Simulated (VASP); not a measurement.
# ZrO2 (Fm-3m) in VASP: further runs, part 2 of 2

VASP 6.6.1.

### 3 G0W0 quasiparticle levels, PBE

File POSCAR:

```
ZrO2
1.0
    0.0000000000      2.5447135873      2.5447135873
    2.5447135873      0.0000000000      2.5447135873
    2.5447135873      2.5447135873      0.0000000000
Zr O
1 2
Direct
    0.0000000000      0.0000000000      0.0000000000
    0.2500000000      0.2500000000      0.2500000000
    0.7500000000      0.7500000000      0.7500000000
```

File INCAR.step1:

```
  ALGO = Normal
  EDIFF = 1E-8
  ENCUT = 500
  GGA = PE
  ISMEAR = 0
  LASPH = True
  LCHARG = False
  LREAL = False
  LWAVE = True
  NELM = 100
  PREC = Accurate
  SIGMA = 0.01
```

File INCAR.step2:

```
  ALGO = Exact
  EDIFF = 1E-8
  ENCUT = 500
  GGA = PE
  ISMEAR = 0
  ISTART = 1
  LASPH = True
  LCHARG = False
  LOPTICS = True
  LREAL = False
  LWAVE = True
  NBANDS = 65
  NELM = 1
  PREC = Accurate
  SIGMA = 0.01
```

File INCAR.step3:

```
  ALGO = EVGW0
  EDIFF = 1E-8
  ENCUT = 500
  ENCUTGW = 80.0
  GGA = PE
  ISMEAR = 0
  ISTART = 1
  LASPH = True
  LCHARG = False
  LREAL = False
  LWAVE = False
  NBANDS = 65
  NBANDSGW = 20
  NELMGW = 1
  NOMEGA = 48
  PREC = Accurate
  PRECFOCK = Fast
  SIGMA = 0.01
```

File KPOINTS:

```
k-points
0
Gamma
  4 4 4
```

Potentials or basis: VASP PAW PBE potentials, release 64 (Zr_sv_GW, O_GW).

Run with:

```sh
cat potpaw_PBE.64/Zr_sv_GW/POTCAR potpaw_PBE.64/O_GW/POTCAR > POTCAR
cp INCAR.step1 INCAR
mpirun -np 1 vasp_std > vasp.out
cp INCAR.step2 INCAR
mpirun -np 1 vasp_std > vasp.out
cp INCAR.step3 INCAR
mpirun -np 1 vasp_std > vasp.out
```

OUTCAR:

```text
EDIFF = 1E-8
   ENCUT = 500
   ENCUTGW = 80.0
   GGA = PE
   ISMEAR = 0
   ISTART = 1
   LASPH = True
   LREAL = False
   NELMGW = 1
   PREC = Accurate
   PRECFOCK = Fast

 ion  position               nearest neighbor table
   1  0.000  0.000  0.000-   3 2.20   3 2.20   3 2.20   2 2.20   3 2.20   2 2.20   2 2.20   2 2.20

   2  0.250  0.250  0.250-   1 2.20   1 2.20   1 2.20   1 2.20
   3  0.750  0.750  0.750-   1 2.20   1 2.20   1 2.20   1 2.20

  LATTYP: Found a face centered cubic cell.
 ALAT       =     5.0894271746

  Lattice vectors:

 A1 = (   0.0000000000,   2.5447135873,   2.5447135873)
 A2 = (   2.5447135873,   0.0000000000,   2.5447135873)
 A3 = (   2.5447135873,   2.5447135873,   0.0000000000)

Analysis of symmetry for initial positions (statically):
=====================================================================
 Subroutine PRICEL returns:
 Original cell was already a primitive cell.

 Routine SETGRP: Setting up the symmetry group for a
 face centered cubic supercell.

 Subroutine GETGRP returns: Found 48 space group operations
 (whereof 48 operations were pure point group operations)
 out of a pool of 48 trial point group operations.

The static configuration has the point symmetry O_h .

Analysis of symmetry for dynamics (positions and initial velocities):
=====================================================================
 Subroutine PRICEL returns:
 Original cell was already a primitive cell.

 Routine SETGRP: Setting up the symmetry group for a
 face centered cubic supercell.

 Subroutine GETGRP returns: Found 48 space group operations
 (whereof 48 operations were pure point group operations)
 out of a pool of 48 trial point group operations.

The dynamic configuration has the point symmetry O_h .

 Subroutine INISYM returns: Found 48 space group operations
 (whereof 48 operations are pure point group operations),
 and found     1 'primitive' translations

[... 73 lines left out ...]
   ISPIN  =      1    spin polarized calculation?
   LNONCOLLINEAR =      F non collinear calculations
   LSORBIT =      F    spin-orbit coupling
   LASPH  =      T    aspherical Exc in radial PAW
   ENCUT  =  500.0 eV  36.75 Ry    6.06 a.u.   6.56  6.56  6.56*2*pi/ulx,y,z
   NELM   =     60;   NELMIN=  2; NELMDL=  0     # of ELM steps
   EDIFF  = 0.1E-07   stopping-criterion for ELM
   LREAL  =      F    real-space projection
   EDIFFG = 0.1E-06   stopping-criterion for IOM
   NSW    =      0    number of steps for IOM
   IBRION =     -1    ionic relax: 0-MD 1-quasi-New 2-CG
   NFREE  =      0    steps in history (QN), initial steepest desc. (CG)
   ISIF   =      0    stress and relaxation
   ISYM   =      3    0-nonsym 1-usesym 2-fastsym
   POTIM  = 0.5000    time-step for ionic-motion
   TEBEG  =    0.0;   TEEND  =   0.0 temperature during run
   PSTRESS=    0.0 pullay stress
   NELECT =      24.0000    total number of electrons
   NUPDOWN=      -1.0000    fix difference up-down
   EMIN   =  10.00;   EMAX   =-10.00  energy-range for DOS
   EFERMI =   0.00;   METHOD = LEGACY
   ISMEAR =     0;   SIGMA  =   0.01  broadening in eV -4-tet -1-fermi 0-gaus
   EFERMI_NEDOS =   21; number of points for ismear=-14 and -15
   IALGO  =     38    algorithm
   IMIX   =      4    mixing-type and parameters
     AMIX     =   0.40;   BMIX     =  1.00
     AMIX_MAG =   1.60;   BMIX_MAG =  1.00
  volume/ion in A,a.u.               =      10.99        74.13
  Fermi-wavevector in a.u.,A,eV,Ry     =   1.472865  2.783312 29.515553  2.169332
  Thomas-Fermi vector in A             =   2.587828
   LORBIT       =      0    0 simple, 1 ext, 2 COOP (PROOUT), +10 PAW based schemes
   GGA     = PE    functional components
   LHFCALC =     T    Hartree Fock is set to
   PRECFOCK=fast      Normal, Fast or Accurate (Low or Medium for compatibility)
   ENCUT4O =  -1.0   cutoff for four orbital integrals eV
   NKREDX  =     1    reduce k-point grid by
   NKREDY  =     1    reduce k-point grid by
   NKREDZ  =     1    reduce k-point grid by
   AEXX    =    1.0000 exact exchange contribution
   HFSCREEN=    0.0000 screening length (either q_TF or 0.3 A-1)
   HFSCREENC=   0.0000 screening length for correlation (either q_TF or 0.3 A-1)
   ENCUTFOCK=  -1.0 apply spherical cutoff to Coloumb kernel
   IVDW    =     0    specifies the selected vdW correction
   LEPSILON=     F    determine dielectric tensor
   LRPA    =     F    only Hartree local field effects (RPA)
   LRPAFORCE           =     F    calculate RPA forces
   ENCUTGW             =  80.0    cutoff for response function in eV
   ENCUTGWSOFT         =  64.0    soft cutoff for Coulomb kernel in GW response function in eV
   ENCUTLF             =  -1.0    cutoff for local field effects
   NELMGW              =     1    number of iterations in solving QP/BSE equation
   NELMHF              =     1    number of iterations in the inner HF iteration
   NKREDLFX            =     1    NKREDLFY  =   1   NKREDLFZ  =   1
 non-spin polarized calculation
 Gauss-broadening in eV      SIGMA  =   0.01
  energy-cutoff  :      500.00
  volume of cell :       32.96
 maximum number of plane-waves:       869
 NGX is ok and might be reduce to    28
  NGX = 16; NGY = 16; NGZ = 16
   NGX = 13   NGY = 13   NGZ = 13
 maximum number of plane-waves:        59
 NGX is ok and might be reduce to    14

 QP shifts <psi_nk| G(iteration)W_0 |psi_nk>: iteration 1
 for sc-GW calculations column KS-energies equals QP-energies in previous step
 and V_xc(KS)=  KS-energies - (<T + V_ion + V_H > + <T+V_H+V_ion>^1  + <V_x>^1)

 k-point   1 :       0.0000    0.0000    0.0000
  band No.  KS-energies  QP-energies   sigma(KS)   V_xc(KS)     V^pw_x(r,r')   Z            occupation Imag(sigma)

      1     -40.9438     -42.4139     -22.8723     -20.6358     -34.2796       0.6573       2.0000       1.3655
      2     -18.7701     -20.0661     -21.2536     -19.5151     -27.6444       0.7455       2.0000       0.6228
      3     -18.7701     -20.0661     -21.2536     -19.5151     -27.6444       0.7455       2.0000       0.6228
      4     -18.7701     -20.0661     -21.2536     -19.5151     -27.6444       0.7455       2.0000       0.6228
      5     -11.0744     -12.6466     -21.1537     -18.8709     -30.5903       0.6887       2.0000       1.2881
      6      -8.5155     -10.2298     -23.0523     -20.6946     -32.0196       0.7271       2.0000       1.1107
[... 167 lines left out ...]
      6      -9.3236     -10.9510     -22.4248     -20.1428     -31.1867       0.7132       2.0000       1.1072
[... 12 lines left out ...]
     19      23.0890      24.2170     -11.7061     -13.1069      -6.0490       0.8053       0.0000      -0.6494
     20      23.0890      24.2170     -11.7061     -13.1069      -6.0490       0.8053       0.0000      -0.6494
```

OUTCAR.step1:

```text
EDIFF = 1E-8
   ENCUT = 500
   GGA = PE
   ISMEAR = 0
[... 360 lines left out ...]
      0.00000      0.00000      0.00000        -0.000000     -0.000000     -0.000000
      1.27236      1.27236      1.27236        -0.000000      0.000000      0.000000
      3.81707      3.81707      3.81707         0.000000     -0.000000     -0.000000
 -----------------------------------------------------------------------------------
    total drift:                                0.000000      0.000000      0.000000

  FREE ENERGIE OF THE ION-ELECTRON SYSTEM (eV)
  ---------------------------------------------------
  free  energy   TOTEN  =       -30.3600393238 eV

  energy  without entropy=      -30.3600393238  energy(sigma->0) =      -30.36003932
```

OUTCAR.step2:

```text
EDIFF = 1E-8
   ENCUT = 500
   GGA = PE
   ISMEAR = 0
[... 758 lines left out ...]
  --------------------------------------------------------------------------------------------------------------
     0.00000     5.89106     5.89106     5.89106    -0.00000     0.00000    -0.00000
     1.41313     6.08841     6.08841     6.08841    -0.00000     0.00000    -0.00000
     2.82625     6.91067     6.91067     6.91067    -0.00000     0.00000    -0.00000
     4.23938     8.04945     8.04945     8.04945    -0.00000     0.00000    -0.00000
     5.65250    10.20694    10.20694    10.20694    -0.00000    -0.00000     0.00000
     7.06563     5.70381     5.70381     5.70381     0.00000     0.00000     0.00000
[... 92 lines left out ...]
   138.48635     0.95355     0.95355     0.95355     0.00000    -0.00000     0.00000
   139.89947     0.95455     0.95455     0.95455     0.00000    -0.00000     0.00000
```

Wall time 4.6 min (1 thread of Intel Xeon 8259CL, shared host); peak memory 0.3 GiB.

What came out:

* Band gap on the k mesh, mean-field level: 3.36 eV, indirect (least direct gap 3.81 eV)
* Quasiparticle gap: 4.70 eV
* Least direct quasiparticle gap: 5.10 eV

Caveat: the k points lie up to 0.53 Å⁻¹ apart; screening cutoff and mesh are small and nothing is extrapolated, so the quasiparticle values aren't converged.

A second look at the settings:

A setting needs another look in one of the VASP runs behind these results (ZrO2, GW on PBE, 4×4×4 mesh). The frequency grid, with NOMEGA = 48 and OMEGAMAX left to VASP, is too coarse. By default VASP stretches the grid to reach the deepest valence level, and Zr_sv_GW holds deep semicore states, so few points are left for the transitions near the gap.

So the calculation was run again with these lines in the INCAR, all else as before:

```
NOMEGA = 96
OMEGAMAX = 30
```

A third run, with NOMEGA = 192, tests whether that is enough.

|  | first run | second run | third run |
| --- | --- | --- | --- |
| quasiparticle gap (eV) | 4.70 | 4.64 | 4.62 |
| least direct quasiparticle gap (eV) | 5.10 | 5.03 | 5.01 |

The coarse grid made the gap 0.06 eV wider than the second run's. Refining further moves it by only 0.02 eV, so about 4.62 eV is the value to keep from these settings. The k mesh, the bands and the response cutoff are unchanged, so this says nothing about their convergence.

All runs used VASP 6.6.1, the later ones in a build with local bug fixes that don't change this comparison. The second took 84 s on one core of an Intel Xeon 6975P-C, on a shared host.
